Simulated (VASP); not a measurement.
**GaN: a GW gap and what it depends on**

How far does the GW correction to the gap of GaN depend on the settings? The starting structure is a measured crystal structure from the Crystallography Open Database. Cell and atoms stay as given.

Calculated with VASP 6.6.1; GW on LDA orbitals, with plane waves and PAW data sets made for GW.

The database entry behind the starting cell has ideal inner coordinates that were not refined, so it need not match the best structure at ambient conditions.

### Step 1. The starting structure

The structure is hexagonal, space group P6_3mc (No. 186). Conventional cell: a = 3.190 Å, b = 3.190 Å, c = 5.189 Å, α = 90.00°, β = 90.00°, γ = 120.00°. Ga has 4 N at 1.95 Å nearest. Nearest to N lie 4 Ga at 1.95 Å. Farther neighbours and most contacts between anions are not listed.

As a file:

```xyz
4
Lattice="3.1900 0.0000 0.0000 -1.5950 2.7626 0.0000 0.0000 0.0000 5.1890" Properties=species:S:1:pos:R:3 pbc="T T T"
Ga    0.0000    1.8417    2.5945
Ga    1.5950    0.9209    0.0000
N     0.0000    1.8417    4.5404
N     1.5950    0.9209    1.9459
```

### Step 2. G0W0 (response cutoff 100 eV, 4×4×2 mesh)

It reads the orbitals and their derivatives (WAVECAR and WAVEDER) of a run with the empty bands, which follows a ground-state run; neither is shown.

INCAR

```
SYSTEM = GaN
PREC = Accurate
ENCUT = 450
ISMEAR = 0
SIGMA = 0.01
LREAL = .FALSE.
GGA = CA
NBANDS = 104
ALGO = EVGW0
NELMGW = 1
ENCUTGW = 100
NOMEGA = 40
PRECFOCK = Fast
NBANDSGW = 32
LWAVE = .FALSE.
LCHARG = .FALSE.
```

POSCAR

```
GaN
1.0
    3.1900000000      0.0000000000      0.0000000000
   -1.5950000000      2.7626210381      0.0000000000
    0.0000000000      0.0000000000      5.1890000000
Ga N
2 2
Direct
    0.3333333333      0.6666666667      0.5000000000
    0.6666666667      0.3333333333      0.0000000000
    0.3333333333      0.6666666667      0.8750000000
    0.6666666667      0.3333333333      0.3750000000
```

KPOINTS

```
Automatic mesh
0
Gamma
4 4 2
0 0 0
```

Potentials, in the order of the species: Ga_d_GW and N_GW (LDA family, release 64).

Launch:

```sh
> mpirun -np 8 vasp_std
```

Log:

```text
[banner, memory and clock lines left out]
running    8 mpi-ranks, on    1 nodes
 distrk:  each k-point on    8 cores,    1 groups
 distr:  one band on    1 cores,    8 groups

 POSCAR found type information on POSCAR GaN
 POSCAR found :  2 types and       4 ions
|                                                                             |
|           W    W    AA    RRRRR   N    N  II  N    N   GGGG   !!!           |
|           W    W   A  A   R    R  NN   N  II  NN   N  G    G  !!!           |
|           W    W  A    A  R    R  N N  N  II  N N  N  G       !!!           |
|           W WW W  AAAAAA  RRRRR   N  N N  II  N  N N  G  GGG   !            |
|           WW  WW  A    A  R   R   N   NN  II  N   NN  G    G                |
|           W    W  A    A  R    R  N    N  II  N    N   GGGG   !!!           |
|                                                                             |
|     For optimal performance we recommend to set                             |
|       NCORE = 2 up to number-of-cores-per-socket                            |
|     NCORE specifies how many cores store one orbital (NPAR=cpu/NCORE).      |
|     This setting can greatly improve the performance of VASP for DFT.       |
|     The default, NCORE=1 might be grossly inefficient on modern             |
|     multi-core architectures or massively parallel machines. Do your [...]  |
|     Unfortunately you need to use the default for GW and RPA                |
|     calculations (for HF NCORE is supported but not extensively tested      |
|     yet).                                                                   |
|                                                                             |

|                                                                             |
|           W    W    AA    RRRRR   N    N  II  N    N   GGGG   !!!           |
|           W    W   A  A   R    R  NN   N  II  NN   N  G    G  !!!           |
|           W    W  A    A  R    R  N N  N  II  N N  N  G       !!!           |
|           W WW W  AAAAAA  RRRRR   N  N N  II  N  N N  G  GGG   !            |
|           WW  WW  A    A  R   R   N   NN  II  N   NN  G    G                |
|           W    W  A    A  R    R  N    N  II  N    N   GGGG   !!!           |
|                                                                             |
|     The default for ENCUTGWSOFT is different in this version of VASP.       |
|     please manually set ENCUTGWSOFT =100 in the INCAR file.                 |
|                                                                             |

 LDA part: xc-table for (Slater(with rela. corr.)+CA(PZ))
 , standard interpolation
 found WAVECAR, reading the header
 POSCAR, INCAR and KPOINTS ok, starting setup
 FFT: planning ... GRIDC
 FFT: planning ... GRID_SOFT
 FFT: planning ... GRID
 reading WAVECAR
 the WAVECAR file was read successfully
 initial charge from wavefunction
 available memory per node:     77.24 GB, setting MAXMEM to     79091

 The Fermi energy was updated, please check that it is located mid-gap
 values below the HOMO (VB) or above the LUMO (CB) will cause erroneous energies
 E-fermi :   5.8404

 calculate exact exchange contribution
 the WAVEDER file was read successfully
energies w=
    0.000    0.000    0.796    0.000    1.587    0.000    2.368    0.000
    3.138    0.000    3.892    0.000    4.630    0.000    5.352    0.000
    6.058    0.000    6.749    0.000    7.428    0.000    8.098    0.000
    8.761    0.000    9.421    0.000   10.082    0.000   10.748    0.000
   11.424    0.000   12.114    0.000   12.824    0.000   13.561    0.000
   14.332    0.000   15.146    0.000   16.013    0.000   16.945    0.000
   17.959    0.000   19.075    0.000   20.317    0.000   21.717    0.000
   23.321    0.000   25.186    0.000   27.395    0.000   30.067    0.000
   33.378    0.000   37.603    0.000   43.190    0.000   50.931    0.000
   62.360    0.000   80.882    0.000  115.907    0.000  206.471    0.000
 responsefunction array rank=     120
 LDA part: xc-table for (Slater(with rela. corr.)+CA(PZ))
 , standard interpolation

 min. memory requirement per mpi rank     75.8 MB, per node    606.4 MB

 allocating   5 responsefunctions rank=   120
 shmem allocating  40 responsefunctions rank=   120
 response function shared by NCSHMEM nodes    1
 Doing            5  frequencies on each core in blocks of           40
NQ=   1    0.0000    0.0000    0.0000,
|.........|.........|.........|.........|.........|.........|.........|.........
 performed        152000 updates of chi_q(r,r)
 total number of BLAS operations         11.94 Gflops
NQ=   2    0.2500    0.0000    0.0000,
|.........|.........|.........|.........|.........|.........|.........|.........
 performed        424000 updates of chi_q(r,r)
 total number of BLAS operations         36.87 Gflops
NQ=   3    0.5000    0.0000    0.0000,
|.........|.........|.........|.........|.........|.........|.........|.........
 performed        656000 updates of chi_q(r,r)
 total number of BLAS operations         57.74 Gflops
NQ=   4    0.2500    0.2500    0.0000,
|.........|.........|.........|.........|.........|.........|.........|.........
 performed        968000 updates of chi_q(r,r)
 total number of BLAS operations         86.32 Gflops
NQ=   5    0.0000    0.0000    0.5000,
|.........|.........|.........|.........|.........|.........|.........|.........
 performed       1120000 updates of chi_q(r,r)
 total number of BLAS operations        102.72 Gflops
NQ=   6    0.2500    0.0000    0.5000,
|.........|.........|.........|.........|.........|.........|.........|.........
 performed       1392000 updates of chi_q(r,r)
 total number of BLAS operations        127.18 Gflops
NQ=   7    0.5000    0.0000    0.5000,
|.........|.........|.........|.........|.........|.........|.........|.........
 performed       1624000 updates of chi_q(r,r)
 total number of BLAS operations        145.76 Gflops
NQ=   8    0.2500    0.2500    0.5000,
|.........|.........|.........|.........|.........|.........|.........|.........
 performed       1936000 updates of chi_q(r,r)
 total number of BLAS operations        172.76 Gflops
 resolving degeneracies of screened two electron integrals

 calculate QP shifts <psi_nk| G(iteration)W_0 |psi_nk>: iteration 1
 entering main loop
```

Run time: 40 s. Hardware: 8 MPI ranks of Intel Xeon Platinum 8375C at 2.90GHz (Ice Lake), shared host; peak memory 1 GiB; 5.2 min of CPU time.

The logs omit lines about the potential files and the build; timing stands in the text.

OUTCAR, selected parts (step 2):

```text
ion  position               nearest neighbor table
   1  0.333  0.667  0.500-   3 1.95   4 1.95   4 1.95   4 1.95
   2  0.667  0.333  0.000-   4 1.95   3 1.95   3 1.95   3 1.95
   3  0.333  0.667  0.875-   1 1.95   2 1.95   2 1.95   2 1.95
   4  0.667  0.333  0.375-   2 1.95   1 1.95   1 1.95   1 1.95

  LATTYP: Found a hexagonal cell.
 ALAT       =     3.1900000000
 C/A-ratio  =     1.6266457680

 Subroutine GETGRP returns: Found 12 space group operations
 (whereof  6 operations were pure point group operations)

The static configuration has the point symmetry C_3v.
 The point group associated with its full space group is C_6v.

 Found      8 irreducible k-points:

   k-points           NKPTS =      8   k-points in BZ     NKDIM =     32   number of bands    NBANDS=    104

   dimension x,y,z NGX =    24 NGY =   24 NGZ =   36
   dimension x,y,z NGXF=    48 NGYF=   48 NGZF=   72

   ENCUT  =  450.0 eV  33.07 Ry    5.75 a.u.   5.52  5.52  8.98*2*pi/ulx,y,z

   NELECT =      36.0000    total number of electrons

  energy-cutoff  :      450.00
  volume of cell :       45.73
      direct lattice vectors                 reciprocal lattice vectors
     3.190000000  0.000000000  0.000000000     0.313479624  0.180987545  0.000000000
    -1.595000000  2.762621038  0.000000000     0.000000000  0.361975090  0.000000000
     0.000000000  0.000000000  5.189000000     0.000000000  0.000000000  0.192715359

 k-points in reciprocal lattice and weights: Automatic mesh
   0.00000000  0.00000000  0.00000000       0.031
   0.25000000  0.00000000  0.00000000       0.188
   0.50000000  0.00000000  0.00000000       0.094
   0.25000000  0.25000000  0.00000000       0.188
   0.00000000  0.00000000  0.50000000       0.031
   0.25000000  0.00000000  0.50000000       0.188
   0.50000000  0.00000000  0.50000000       0.094
   0.25000000  0.25000000  0.50000000       0.188

 E-fermi :   5.8404

 QP shifts <psi_nk| G(iteration)W_0 |psi_nk>: iteration 1
 for sc-GW calculations column KS-energies equals QP-energies in previous step
 and V_xc(KS)=  KS-energies - (<T + V_ion + V_H > + <T+V_H+V_ion>^1  + <V_x>^1)
 k-point   1 :       0.0000    0.0000    0.0000
  band No.  KS-energies  QP-energies   sigma(KS)   V_xc(KS)     V^pw_x(r,r')   Z            occupation Imag(sigma)
    ...
     15       3.8345       3.5686     -17.3277     -16.9766     -20.8293       0.7575       2.0000       0.1347
     16       4.8214       4.6861     -17.9794     -17.8012     -21.2904       0.7596       2.0000       0.1249
     17       4.8902       4.7235     -18.0959     -17.8764     -21.4386       0.7598       2.0000       0.1239
     18       4.8902       4.7235     -18.0959     -17.8764     -21.4386       0.7598       2.0000       0.1239
     19       6.7905       7.7415     -12.5165     -13.7230      -8.8911       0.7882       0.0000      -0.0977
     20       9.0184      10.1651     -11.5361     -12.9783      -7.3370       0.7951       0.0000      -0.1148
     21      13.9141      15.3104     -13.0724     -14.9516      -7.7425       0.7430       0.0000      -0.2098
     22      14.5465      15.6986     -10.2871     -11.7477      -5.3182       0.7887       0.0000      -0.1683
    ...

 k-point   2 :       0.2500    0.0000    0.0000
  band No.  KS-energies  QP-energies   sigma(KS)   V_xc(KS)     V^pw_x(r,r')   Z            occupation Imag(sigma)
    ...
     15       2.0177       1.6020     -16.6066     -16.0533     -20.2534       0.7513       2.0000       0.1558
     16       2.8769       2.5327     -16.5801     -16.1230     -20.1807       0.7529       2.0000       0.1462
     17       4.1345       3.9320     -17.3524     -17.0858     -20.6976       0.7594       2.0000       0.1289
     18       4.3970       4.1897     -17.7106     -17.4376     -21.1136       0.7594       2.0000       0.1281
     19       9.1120      10.2268     -12.9298     -14.3612      -9.0409       0.7788       0.0000      -0.1121
     20      10.6564      11.8543     -11.3686     -12.8831      -6.9460       0.7910       0.0000      -0.1271
     21      12.0785      13.2704     -11.6360     -13.1739      -6.9722       0.7751       0.0000      -0.1508
     22      13.2315      14.4385     -11.8934     -13.4598      -7.0907       0.7705       0.0000      -0.1643
    ...

 k-point   3 :       0.5000    0.0000    0.0000
  band No.  KS-energies  QP-energies   sigma(KS)   V_xc(KS)     V^pw_x(r,r')   Z            occupation Imag(sigma)
    ...
     15       0.6013       0.1516     -15.1911     -14.5825     -19.0879       0.7391       2.0000       0.1928
     16       2.1158       1.7317     -16.0640     -15.5505     -19.7806       0.7481       2.0000       0.1594
     17       2.6094       2.2422     -15.9100     -15.4242     -19.2907       0.7558       2.0000       0.1420
     18       3.8988       3.6503     -17.3481     -17.0198     -20.8343       0.7571       2.0000       0.1353
     19       9.7585      10.6437     -10.3218     -11.4247      -6.0800       0.8025       0.0000      -0.1206
     20      10.3398      11.4621     -12.0535     -13.4811      -7.7762       0.7862       0.0000      -0.1256
     21      10.7722      11.8117     -11.6372     -12.9624      -7.4502       0.7844       0.0000      -0.1265
     22      13.3300      14.9422     -13.6943     -15.8573      -8.5519       0.7454       0.0000      -0.1884
    ...

 k-point   4 :       0.2500    0.2500    0.0000
  band No.  KS-energies  QP-energies   sigma(KS)   V_xc(KS)     V^pw_x(r,r')   Z            occupation Imag(sigma)
    ...
     15       0.7492       0.2507     -15.1043     -14.4313     -18.9356       0.7407       2.0000       0.1854
     16       0.8784       0.4796     -15.3108     -14.7739     -19.0745       0.7429       2.0000       0.1839
     17       2.7916       2.4098     -16.4518     -15.9449     -20.0137       0.7530       2.0000       0.1455
     18       2.9159       2.5897     -16.4572     -16.0246     -19.9423       0.7539       2.0000       0.1421
     19      10.4352      11.1911     -10.2120     -11.1601      -5.9811       0.7973       0.0000      -0.1249
     20      11.4425      12.8730     -13.3869     -15.2551      -8.8403       0.7657       0.0000      -0.1433
     21      12.4887      13.6294     -11.9684     -13.4445      -7.3751       0.7727       0.0000      -0.1534
     22      12.5976      14.2375     -13.2331     -15.3822      -8.4536       0.7631       0.0000      -0.1555
    ...

[... 4 further parts left out ...]
```

G0W0 (response cutoff 100 eV, 4×4×2 mesh): the quasiparticle gap on this mesh is 3.018 eV, +1.118 eV from the LDA gap on the same points, with 104 bands.

### Step 3. G0W0 (response cutoff 160 eV, 4×4×2 mesh)

It reads the orbitals and their derivatives (WAVECAR and WAVEDER) of a run with the empty bands, which follows a ground-state run; neither is shown.

Edit INCAR of step 2 so:

```diff
@@ -7,6 +7,6 @@
 GGA = CA
-NBANDS = 104
+NBANDS = 216
 ALGO = EVGW0
 NELMGW = 1
-ENCUTGW = 100
+ENCUTGW = 160
 NOMEGA = 40
```

POSCAR is that of step 2.

KPOINTS is that of step 2.

Launch:

```sh
> mpirun -np 8 vasp_std
```

Log:

```text
[banner, memory and clock lines left out]
running    8 mpi-ranks, on    1 nodes
[...]
[... a notice as in an earlier step ...]

|                                                                             |
|           W    W    AA    RRRRR   N    N  II  N    N   GGGG   !!!           |
|           W    W   A  A   R    R  NN   N  II  NN   N  G    G  !!!           |
|           W    W  A    A  R    R  N N  N  II  N N  N  G       !!!           |
|           W WW W  AAAAAA  RRRRR   N  N N  II  N  N N  G  GGG   !            |
|           WW  WW  A    A  R   R   N   NN  II  N   NN  G    G                |
|           W    W  A    A  R    R  N    N  II  N    N   GGGG   !!!           |
|                                                                             |
|     The default for ENCUTGWSOFT is different in this version of VASP.       |
|     please manually set ENCUTGWSOFT =160 in the INCAR file.                 |
|                                                                             |

[...]
total number of BLAS operations        524.57 Gflops
NQ=   4    0.2500    0.2500    0.0000,
|.........|.........|.........|.........|.........|.........|.........|.........
 performed       2099000 updates of chi_q(r,r)
 total number of BLAS operations        749.98 Gflops
NQ=   5    0.0000    0.0000    0.5000,
|.........|.........|.........|.........|.........|.........|.........|.........
 performed       2437000 updates of chi_q(r,r)
 total number of BLAS operations        874.07 Gflops
NQ=   6    0.2500    0.0000    0.5000,
|.........|.........|.........|.........|.........|.........|.........|.........
 performed       3024000 updates of chi_q(r,r)
 total number of BLAS operations       1081.34 Gflops
NQ=   7    0.5000    0.0000    0.5000,
|.........|.........|.........|.........|.........|.........|.........|.........
 performed       3528000 updates of chi_q(r,r)
 total number of BLAS operations       1255.98 Gflops
NQ=   8    0.2500    0.2500    0.5000,
|.........|.........|.........|.........|.........|.........|.........|.........
 performed       4198000 updates of chi_q(r,r)
 total number of BLAS operations       1483.60 Gflops
 resolving degeneracies of screened two electron integrals

 calculate QP shifts <psi_nk| G(iteration)W_0 |psi_nk>: iteration 1
 entering main loop
[key lines of the parts left out:]
E-fermi :   5.8404
```

It took 58 s on 8 MPI ranks; peak memory 1.4 GiB.

OUTCAR, selected parts (step 3):

```text
 QP shifts <psi_nk| G(iteration)W_0 |psi_nk>: iteration 1
 for sc-GW calculations column KS-energies equals QP-energies in previous step
 and V_xc(KS)=  KS-energies - (<T + V_ion + V_H > + <T+V_H+V_ion>^1  + <V_x>^1)
 k-point   1 :       0.0000    0.0000    0.0000
  band No.  KS-energies  QP-energies   sigma(KS)   V_xc(KS)     V^pw_x(r,r')   Z            occupation Imag(sigma)
    ...
     15       3.8345       3.3065     -17.6763     -16.9766     -20.8293       0.7545       2.0000       0.1444
     16       4.8214       4.4194     -18.3328     -17.8012     -21.2904       0.7562       2.0000       0.1396
     17       4.8902       4.4584     -18.4474     -17.8764     -21.4386       0.7563       2.0000       0.1390
     18       4.8902       4.4584     -18.4474     -17.8764     -21.4386       0.7563       2.0000       0.1390
     19       6.7905       7.5291     -12.7819     -13.7230      -8.8911       0.7848       0.0000      -0.0819
     20       9.0184       9.9628     -11.7881     -12.9783      -7.3370       0.7935       0.0000      -0.0973
     21      13.9141      15.0493     -13.4202     -14.9516      -7.7425       0.7413       0.0000      -0.1732
     22      14.5465      15.4961     -10.5434     -11.7477      -5.3182       0.7885       0.0000      -0.1444
    ...

[... 1 part as in an earlier step ...]

[... 2 further parts left out ...]
[key lines of the parts left out:]
E-fermi :   5.8404
```

G0W0 (response cutoff 160 eV, 4×4×2 mesh): the quasiparticle gap on this mesh is 3.071 eV, +1.170 eV from the LDA gap on the same points, with 216 bands.

### Rerun on a finer frequency grid

VASP gave no warning about it, but the frequency grid of the run of step 3 is coarse. With NOMEGA = 40 and the range left to VASP, the grid reaches 207 eV, and near 10 eV its points lie 0.66 eV apart. Unless CSHIFT is set, fewer frequencies also mean a wider broadening of the response, and a wide broadening shifts the quasiparticle levels.

The rerun takes more frequencies, sets the end of the grid's dense part (OMEGAMAX), and fixes CSHIFT so that grid and broadening can be tested one at a time. After a fresh ground state and empty bands, the GW step runs with these changes:

```diff
-NOMEGA = 40
+NOMEGA = 384
+MAXMEM = 1400
+OMEGAMAX = 30
+CSHIFT = 0.2
```

MAXMEM only caps each rank's memory. Started by `mpirun -np 8 vasp_std`, it gives these band edges in OUTCAR:

```text
 k-point   1 :       0.0000    0.0000    0.0000
  band No.  KS-energies  QP-energies   sigma(KS)   V_xc(KS)     V^pw_x(r,r')   Z            occupation Imag(sigma)
    ...
     18       4.8902       4.4828     -18.4199     -17.8764     -21.4386       0.7496       2.0000       0.0189
     19       6.7905       7.5018     -12.8062     -13.7230      -8.8911       0.7758       0.0000      -0.0520
```

The series that tests it:

| run | NOMEGA | OMEGAMAX (eV) | CSHIFT (eV) | spacing near 10 eV (eV) | gap (eV) | wall time |
| --- | --- | --- | --- | --- | --- | --- |
| first run | 40 | default | default | 0.66 | 3.071 | 58 s |
| the same again | 40 | default | default | 0.66 | 3.071 | 46 s |
| test | 192 | 30 | 0.4 | 0.30 | 3.041 | 61 s |
| test | 192 | 30 | 0.2 | 0.30 | 3.018 | 59 s |
| rerun | 384 | 30 | 0.2 | 0.15 | 3.019 | 82 s |

Doubling the grid from 192 to 384 points moves the gap by 1 meV. Halving the broadening from 0.4 to 0.2 eV moves it by 23 meV. So the frequency integration is now good to about 0.02 eV. The first run was on 8 MPI ranks of Intel Xeon Platinum 8375C at 2.90GHz (Ice Lake), shared host. The new runs used another build of VASP 6.6.1, on 8 MPI ranks of AMD EPYC (Zen 3) in a virtual machine, shared host.

Each of these GW runs was repeated in this way:

| run | first gap (eV) | rerun (eV) | change (eV) | NOMEGA | last doubling (eV) | wall time, on various hosts |
| --- | --- | --- | --- | --- | --- | --- |
| G0W0 on LDA, 104 bands, ENCUTGW 100 eV (step 2) | 3.018 | 2.967 | -0.051 | 40 → 384 | +0.002 | 40 s (8 ranks) → 41 s (8 ranks) |
| G0W0 on LDA, 216 bands, ENCUTGW 160 eV (step 3) | 3.071 | 3.019 | -0.052 | 40 → 384 | +0.001 | 58 s (8 ranks) → 82 s (8 ranks) |

The coarse grids put every gap about 0.05 eV too high. The reruns' values replace them. Differences between these gaps change by up to 0.001 eV. Anything else that rests on VASP's first quasiparticle levels still carries the first grid's error. The reruns keep the bands, response cutoff and k mesh of the first, so they say nothing about convergence in those.

(Part 1 of 2 ends here.)

[Lines on the potential files, build, host, timing and source positions are cut from VASP's logs without a mark.]

[Logs are printed without paths, hosts, clocks, repeated set-up lines and the standing remarks that a program may print on its own settings, such as how far it seeks lower states.]

[Hosts, paths, dates, database ids (printed as entryN), source tags and the programs' standing remarks are cut or masked in the printed files.]
